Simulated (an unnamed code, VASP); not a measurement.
# BaNaLaWO6 in two plane-wave programs, part 2 of 2

One calculation is typed for both programs; each brings its own data sets. How far apart do they land? The cell is taken from a series of runs on this material, whose earlier steps may have relaxed, scaled, displaced or heated it; both programs get it as it stands.

VASP 6.6.1 and the unnamed code.

So far: Set-up; VASP: G0W0 gap, PBE, DFT+U.

## Step 3: unnamed code: G0W0 gap, PBE, DFT+U

Level of this step: the unnamed code beside VASP: G0W0 on Kohn-Sham DFT, plane waves, PBE, DFT+U (unnamed code).

The unnamed code runs on its PAW soft_1 files.

The same cell, functional and mesh now go to the unnamed code, which takes its cutoff from its data sets.

File input.yaml:

```yaml
crystal:
  lattice:
    - [0.0, 4.32373871, 4.32373871]
    - [4.32373871, 0.0, 4.32373871]
    - [4.32373871, 4.32373871, 0.0]
  atoms:
    - { symbol: Na, position: [0.75, 0.75, 0.75] }
    - { symbol: Ba, position: [0.25, 0.25, 0.25] }
    - { symbol: La, position: [0.0, 0.0, 0.0] }
    - { symbol: W, position: [0.5, 0.5, 0.5] }
    - { symbol: O, position: [0.7244845028, 0.2755154972, 0.2755154972] }
    - { symbol: O, position: [0.2755154972, 0.7244845028, 0.7244845028] }
    - { symbol: O, position: [0.7244845028, 0.7244845028, 0.2755154972] }
    - { symbol: O, position: [0.2755154972, 0.2755154972, 0.7244845028] }
    - { symbol: O, position: [0.2755154972, 0.7244845028, 0.2755154972] }
    - { symbol: O, position: [0.7244845028, 0.2755154972, 0.7244845028] }
kpoints:
  mp_grid: { grid: [2, 2, 2] }
hamiltonian:
  xc: pbe
  hubbard:
    projectors: ortho-atomic
    sites: [{ species: W, l: d, u_eff: 2.0 }]
  pseudopotentials: { kind: paw, paw: { folder: soft_1 } }
scf:
  occupations: { method: fixed }
gw:
  n_empty_bands: 674
  ecut_chi: 150.0
  qp_bands: [v3, c3]
  qp_kpoints: band_edges
  screening: { model: contour_deformation }
```

Launch:

```sh
> dft run input.yaml --threads 2 --pin off --max-ram 92160MiB --backend cuda --events-out ev --progress --plain --runs-dir out --devices 1 --max-vram 13GiB
```

Numbers of over 12 decimals in the logs are rounded to 6 here.

What it wrote:

```text
GPUs: using 1 of 1 available (devices: 1).
Engine: dft, x86_64-unknown-linux-gnu
Pseudopotentials: kind: paw
Pseudopotential: Na, paw, valence charge 9, recommended cutoff 420 eV (normal), soft_1/Na.paw
Pseudopotential: Ba, paw, valence charge 10, recommended cutoff 420 eV (normal), soft_1/Ba.paw
Pseudopotential: La, paw, valence charge 11, recommended cutoff 420 eV (normal), soft_1/La.paw
Pseudopotential: W, paw, valence charge 14, recommended cutoff 420 eV (normal), soft_1/W.paw
Pseudopotential: O, paw, valence charge 6, recommended cutoff 420 eV (normal), soft_1/O.paw
Functional definition: PBE
  parameter kappa = 0.804
  parameter beta = 0.066725
  exchange = pbe_x(kappa = kappa, mu = beta*pi^2/3)
  correlation = pbe_c(beta = beta)
device memory: the entry about to start is reckoned to put 2.4 GiB on a device that reports 27.4 GiB free (of which the cap on the GPU budget leaves the run 13.0 GiB)
GPU FFT provider: cuFFT
GPU libraries: cuBLAS 13.8.2, cuFFT 12.4.0, cuSOLVER 12.3.4
Crystal: 10 atoms, lattice volume = 161.662 Å³
Basis set: ecut = 420 eV, 3143 PW (Γ)
Bands: 50, of which v1, the nominal top of the filled ones, is band 40 counted from 1 (39 counted from 0)
Symmetry: 24 space group operations
Space group: F-43m (ITA 216), of the structure as read, at distance tolerance 5.4e-5 Å
k-points: 3 of 8
Non-local potential: Na, projectors of the file, l = 0: 3, l = 1: 2, l = 2: 1
Non-local potential: Ba, projectors of the file, l = 0: 3, l = 1: 2, l = 2: 2, l = 3: 2
Non-local potential: La, projectors of the file, l = 0: 3, l = 1: 2, l = 2: 2, l = 3: 3
Non-local potential: W, projectors of the file, l = 0: 3, l = 1: 2, l = 2: 2, l = 3: 1
Non-local potential: O, projectors of the file, l = 0: 2, l = 1: 2, l = 2: 1
PAW form: soft (Blöchl's): semilocal exchange-correlation on the pseudo side does not see the compensation charge
PAW one-centre angular grid: Na, 110 points (default); XC on 64 Gauss nodes
PAW one-centre angular grid: Ba, 194 points (default); XC on 64 Gauss nodes
PAW one-centre angular grid: La, 590 points (default); XC on 64 Gauss nodes
PAW one-centre angular grid: W, 590 points (default); XC on 64 Gauss nodes
PAW one-centre angular grid: O, 110 points (default); XC on 64 Gauss nodes
Initial density: superposition of atomic densities (chi_scale 0.1, normalization cell, long waves of neutral atoms under a Hubbard term (reshape's long-wave potential 0.02 eV rms, cloud 2.81 Å wide))
Initial wavefunctions: pseudopotential atomic-orbital guess
GPU buffer pool allocated for 91125 grid points (all kernels)
GPU transforms: local potential and band sums: pruned to the plane-wave sphere, on 45×45×45
Functional: x = pbe(κ = 0.804, μ = 0.219515), c = pbe(β = 0.066725)
SCF iter   1: F=—  HF=-27495.007885 eV  |F-HF|=—  |Δ(HF+E_count)|=         —  Δρ=1.00e-1  dr2=5.02e1  ethr=3.10e-3  ⟨swp⟩=4.0  Hψ=470  notcnv=0  defer=11
preconditioner: auto → Resta (q_TF=auto, 2.426 Å⁻¹)  ε∞=6.5  [insulator: Δε(μ)=1.127 eV  Ē_g=9.629 eV  n_scr=50 (ndim 8)  ℏωp=22.6 eV  f_vac=0.000  ε∞_Penn≈6.5]
SCF iter   2: F=—  HF=-27486.650333 eV  |F-HF|=—  |Δ(HF+E_count)|=    8.36e0  Δρ=4.49e-2  dr2=4.36e0  ethr=3.10e-3  ⟨swp⟩=4.7  Hψ=395  notcnv=0  defer=18
SCF iter   3: F=—  HF=-27485.851886 eV  |F-HF|=—  |Δ(HF+E_count)|=   7.98e-1  Δρ=2.45e-2  dr2=7.37e-1  ethr=3.10e-3  ⟨swp⟩=3.3  Hψ=259  notcnv=0  defer=21
SCF iter   4: F=—  HF=-27485.765438 eV  |F-HF|=—  |Δ(HF+E_count)|=   8.64e-2  Δρ=1.02e-2  dr2=2.17e-1  ethr=9.21e-4  ⟨swp⟩=2.7  Hψ=220  notcnv=0  defer=21
SCF iter   5: F=—  HF=-27485.756745 eV  |F-HF|=—  |Δ(HF+E_count)|=   8.69e-3  Δρ=2.89e-3  dr2=2.85e-2  ethr=2.71e-4  ⟨swp⟩=3.0  Hψ=224  notcnv=0  defer=22
SCF iter   6: F=—  HF=-27485.761920 eV  |F-HF|=—  |Δ(HF+E_count)|=   5.18e-3  Δρ=8.37e-4  dr2=3.10e-3  ethr=3.56e-5  ⟨swp⟩=2.0  Hψ=253  notcnv=0  defer=23
SCF iter   7: F=—  HF=-27485.761909 eV  |F-HF|=—  |Δ(HF+E_count)|=   1.10e-5  Δρ=3.45e-4  dr2=4.63e-4  ethr=3.88e-6  ⟨swp⟩=3.7  Hψ=261  notcnv=0  defer=21
SCF iter   8: F=—  HF=-27485.761796 eV  |F-HF|=—  |Δ(HF+E_count)|=   1.13e-4  Δρ=1.94e-4  dr2=9.85e-5  ethr=5.79e-7  ⟨swp⟩=2.7  Hψ=241  notcnv=0  defer=21
SCF iter   9: F=—  HF=-27485.761777 eV  |F-HF|=—  |Δ(HF+E_count)|=   1.86e-5  Δρ=5.74e-5  dr2=6.93e-6  ethr=1.23e-7  ⟨swp⟩=2.0  Hψ=233  notcnv=0  defer=21
SCF iter  10: F=—  HF=-27485.761778 eV  |F-HF|=—  |Δ(HF+E_count)|=   9.25e-7  Δρ=1.71e-5  dr2=3.77e-7  ethr=8.66e-9  ⟨swp⟩=2.0  Hψ=245  notcnv=0  defer=22
SCF iter  11: F=-27485.761778 eV  HF=-27485.761778 eV  |F-HF|=3.12e-8  |Δ(HF+E_count)|=   9.07e-8  Δρ=3.81e-6  dr2=3.75e-8  ethr=1.25e-10  ⟨swp⟩=14.0  Hψ=749  notcnv=0
SCF 1 converged in 11 iterations: F = -27485.761778 eV  dr2 = 3.75e-8
  greatest PAW one-centre occupation: 1.000 electrons in one spin orbital (limit 2), on the W atom at site 3 (counted from 0), in its partial waves of l = 0
device memory: the entry about to start is reckoned to put 3.0 GiB on a device that reports 25.5 GiB free (of which the cap on the GPU budget leaves the run 13.0 GiB)
NSCF: frozen V_eff on 3 k-points
the band table was solved once the SCF had ended and its energy, with any forces and stress, was formed, with the checks that follow a solve (424 applications of the Hamiltonian). They found nothing against the state; the energy, forces and stress were not computed again (output.eigenvalues in the input reference)
device memory: the entry about to start is reckoned to put 4.0 GiB on a device that reports 25.5 GiB free (of which the cap on the GPU budget leaves the run 13.0 GiB)
NSCF: frozen V_eff on 3 k-points
G₀W₀ screening: q 1/3
[... further progress lines ...]
device memory: the entry about to start is reckoned to put 1.1 GiB on a device that reports 24.9 GiB free (of which the cap on the GPU budget leaves the run 13.0 GiB)
NSCF: frozen V_eff on 1 k-points
device memory: the entry about to start is reckoned to put 1.1 GiB on a device that reports 24.9 GiB free (of which the cap on the GPU budget leaves the run 13.0 GiB)
NSCF: frozen V_eff on 1 k-points
SCF converged after 11 iterations
Free energy (F): -27485.761778 eV
Harris-Foulkes:  -27485.761778 eV  (|F-HF|=3.12e-8)
Internal energy: -27485.761778 eV  (E = F + TS)
E sigma→0 (E₀):  -27485.761778 eV
Fermi energy:    7.411773 eV
--- Per-component energies (eV) ---
  E_band       = -554.600681
  E_kinetic    = 1882.885307
  E_local      = -5600.051245  (includes V_loc(G=0)·N_el)
  E_nonlocal   = 746.407235
  E_hartree    = 2074.261132
  E_xc         = -1075.565314
  E_vxc        = -1099.996814  (∫ρ·V_xc dr)
  E_hubbard    = 2.322071  (on-site DFT+U / exact-exchange correction)
  E_vhub       = 0.948312  (the Hubbard potential's part of the band-sum identity)
  E_paw        = -20457.335622  (= ΣΔE_a)
  E_vpaw       = -633.320811  (= ΣTr[D̂ρ^β])
  E_aug_tail   = 0.004670  (compensation charges beyond the density's cutoff)
  E_ewald      = -5058.690013
  E_smearing   = -0.000000  (= −TS)
  E_closure    = 0.000000  (closes the sum)
  Σ components = -27485.761778   (vs F -27485.761778, Δ=0.00e0)
--- Band table (eV) ---
  k-point 0: bands = [... 36 lower, 6.8293, 7.4118, 7.4118, 7.4118, 10.1276, 10.1276, 10.1276, 11.3828, ... 6 higher]
  k-point 1: bands = [... 36 lower, 6.6205, 7.0653, 7.0653, 7.1280, 10.7808, 10.8921, 10.8921, 12.5120, ... 6 higher]
  k-point 2: bands = [... 36 lower, 6.8017, 6.8870, 6.8870, 7.3907, 9.9651, 11.4305, 11.4305, 12.5222, ... 6 higher]
Occupation matrices written to <dir>
--- G₀W₀: contour deformation, 7 samples at zero and on the imaginary axis and 1 off it, 8 q-points, 674 empty bands' worth ---
  eigenvalues of the whole cell's RPA ε∞ on this k-mesh (on a slab, of 1 + 4πα/V) = 4.8340, 4.8340, 4.8340; static W/v taken at q = 0 is 0.206868
  gw.qp_kpoints: band_edges: 3 of 3 stored k-points solved, in 1 pass; an edge of the gap read off the rows below is read off those points alone
    ik  band        ε_KS         Σx   Σc(E_QP)       V_xc       Z   E_QP_lin       E_QP  E_QP is
     0    38      7.4118   -25.6287     4.5892   -20.4743  0.7184     6.8404     6.8466  root
     0    39      7.4118   -25.6287     4.5892   -20.4743  0.7184     6.8404     6.8466  root
     0    40      7.4118   -25.6287     4.5892   -20.4743  0.7184     6.8404     6.8466  root
     0    41     10.1276   -12.5781    -4.3863   -17.4781  0.7824    10.6448    10.6413  root
     0    42     10.1276   -12.5781    -4.3863   -17.4781  0.7824    10.6448    10.6413  root
     0    43     10.1276   -12.5781    -4.3863   -17.4781  0.7824    10.6448    10.6413  root
     1    38      7.0653   -24.9660     4.5218   -19.8418  0.7184     6.4554     6.4629  root
     1    39      7.0653   -24.9660     4.5218   -19.8418  0.7184     6.4554     6.4629  root
     1    40      7.1280   -25.1858     4.5770   -20.0265  0.7165     6.5387     6.5457  root
     1    41     10.7808   -14.1126    -4.7515   -19.6131  0.7693    11.5385    11.5299  root
     1    42     10.8921   -14.8762    -4.8007   -20.5629  0.7630    11.7905    11.7779  root
     1    43     10.8921   -14.8762    -4.8007   -20.5629  0.7630    11.7905    11.7779  root
     2    38      6.8870   -26.3512     4.3371   -21.4319  0.7344     6.2985     6.3048  root
     2    39      6.8870   -26.3512     4.3371   -21.4319  0.7344     6.2985     6.3048  root
     2    40      7.3907   -25.5556     4.5802   -20.4048  0.7185     6.8138     6.8202  root
     2    41      9.9651   -12.2056    -4.5230   -17.2230  0.7860    10.4628    10.4595  root
     2    42     11.4305   -16.4801    -4.6188   -21.8536  0.7482    12.1949    12.1852  root
     2    43     11.4305   -16.4801    -4.6188   -21.8536  0.7482    12.1949    12.1852  root
```

It took 15 s on 1 × NVIDIA H100 80GB HBM3 (shared by up to 6 runs) with 2 threads of AMD EPYC 7R13 (Zen 3), shared host; peak memory 1.5 GiB.

Reading the cycles: dr2 is the Hartree energy of the density residual (eV), the measure of convergence; HF is the Harris–Foulkes estimate of the energy, which meets the free energy F at convergence.

## Step 4: Comparison

Known differences besides the potentials themselves: U acts on the PAW sphere in VASP and on atomic orbitals in the unnamed code, so only states and trends compare; fixed occupations in the unnamed code, narrow Gaussian smearing in VASP; the cutoff is 420 eV in the unnamed code and 440 eV in VASP; the unnamed code integrates over frequency by contour deformation, VASP on a grid of NOMEGA points; the unnamed code's G0W0 levels solve the quasiparticle equation, VASP's are linearised. Total energies have different zeros and are not compared.

Compared:

| quantity | unnamed code | VASP | difference |
| --- | --- | --- | --- |
| G0W0 gap on the mesh (eV) | 3.61 | 3.74 | -0.13 |
| Kohn-Sham gap under it (eV) | 2.55 | 2.62 | -0.07 |

## Step 5: Outcome

```
difference in G0W0 gap on the mesh (G0W0 gap, PBE, DFT+U) : -0.13 eV
```

**Reading.** The difference in G0W0 gap on the mesh is -0.13 eV (G0W0 gap, PBE, DFT+U). How closely two codes agree says nothing of how well the functional describes the real material.

## A fault in the set-up: too few frequencies

The main run discussed here is from an earlier part, so its input isn't shown above.

VASP gave no warning about it, but the frequency grid of VASP's G0W0 run is coarse. With NOMEGA = 64 and the range left to VASP, the grid reaches 243 eV, and near 10 eV its points lie 1.10 eV apart. A coarse grid also brings a wide broadening, because the default CSHIFT goes as OMEGAMAX/NOMEGA, and that shifts the quasiparticle levels.

The cure is more frequencies, with the end of the grid's dense part (OMEGAMAX) set by hand. CSHIFT is fixed as well, or the broadening would change with every grid. After a fresh ground state and empty bands, the GW step runs with these changes:

```diff
-NOMEGA = 64
+NOMEGA = 384
+MAXMEM = 1400
+OMEGAMAX = 30
+CSHIFT = 0.2
```

MAXMEM only caps each rank's memory. Started by `mpirun -np 21 vasp_std`, it gives these band edges in OUTCAR:

```text
 k-point   1 :       0.0000    0.0000    0.0000
  band No.  KS-energies  QP-energies   sigma(KS)   V_xc(KS)     V^pw_x(r,r')   Z            occupation Imag(sigma)
    ...
     40       3.7504       3.2252     -20.1497     -19.4163     -24.5634       0.7160       2.0000       0.0440
    ...
 k-point   3 :       0.5000    0.5000    0.0000
  band No.  KS-energies  QP-energies   sigma(KS)   V_xc(KS)     V^pw_x(r,r')   Z            occupation Imag(sigma)
    ...
     41       6.3745       6.7999     -13.0614     -13.6051      -8.6953       0.7823       0.0000      -0.0506
```

The series that tests it:

| run | NOMEGA | OMEGAMAX (eV) | CSHIFT (eV) | spacing near 10 eV (eV) | gap (eV) |
| --- | --- | --- | --- | --- | --- |
| first run | 64 | default | default | 1.10 | 3.738 |
| the same again | 64 | default | default | 1.10 | 3.738 |
| test | 192 | 30 | 0.4 | 0.30 | 3.592 |
| test | 192 | 30 | 0.2 | 0.30 | 3.578 |
| rerun | 384 | 30 | 0.2 | 0.15 | 3.575 |

Doubling the grid from 192 to 384 points moves the gap by 3 meV. Halving the broadening from 0.4 to 0.2 eV moves it by 14 meV. So the frequency integration is now good to about 0.02 eV. The first run was on 1 × NVIDIA H100 80GB HBM3 (shared with other runs) with 1 MPI rank × 3 threads of AMD EPYC 7R13 (Zen 3), shared host. The new runs used another build of VASP 6.6.1, on 21 MPI ranks of AMD EPYC (Zen 4) in a virtual machine, shared host.

The quasiparticle gap on this mesh is 3.57 eV, not 3.74 eV: the first grid put it 0.16 eV (5 %) too high. The GW correction to the starting gap is +0.95 eV in place of +1.11 eV. Any other number that rests on VASP's first quasiparticle levels is still that of the coarse grid. The reruns keep the bands, response cutoff and k mesh of the first, so they say nothing about convergence in those.

Beside the unnamed code, whose run is unchanged:

| quantity (eV) | unnamed code | VASP, first | VASP, rerun | difference, first | difference, rerun |
| --- | --- | --- | --- | --- | --- |
| G0W0 gap | 3.61 | 3.74 | 3.57 | -0.13 | +0.04 |

The two programs' G0W0 gaps were 0.13 eV apart, and now are 0.04 eV apart. Most of the first difference came from VASP's frequency grid.

[Lines on the potential files, build, host, timing and source positions are cut from VASP's logs without a mark.]

[Logs are printed without paths, hosts, clocks, repeated set-up lines and the standing remarks that a program may print on its own settings, such as how far it seeks lower states.]

[Hosts, paths, dates, database ids (printed as entryN), source tags and the programs' standing remarks are cut or masked in the printed files.]
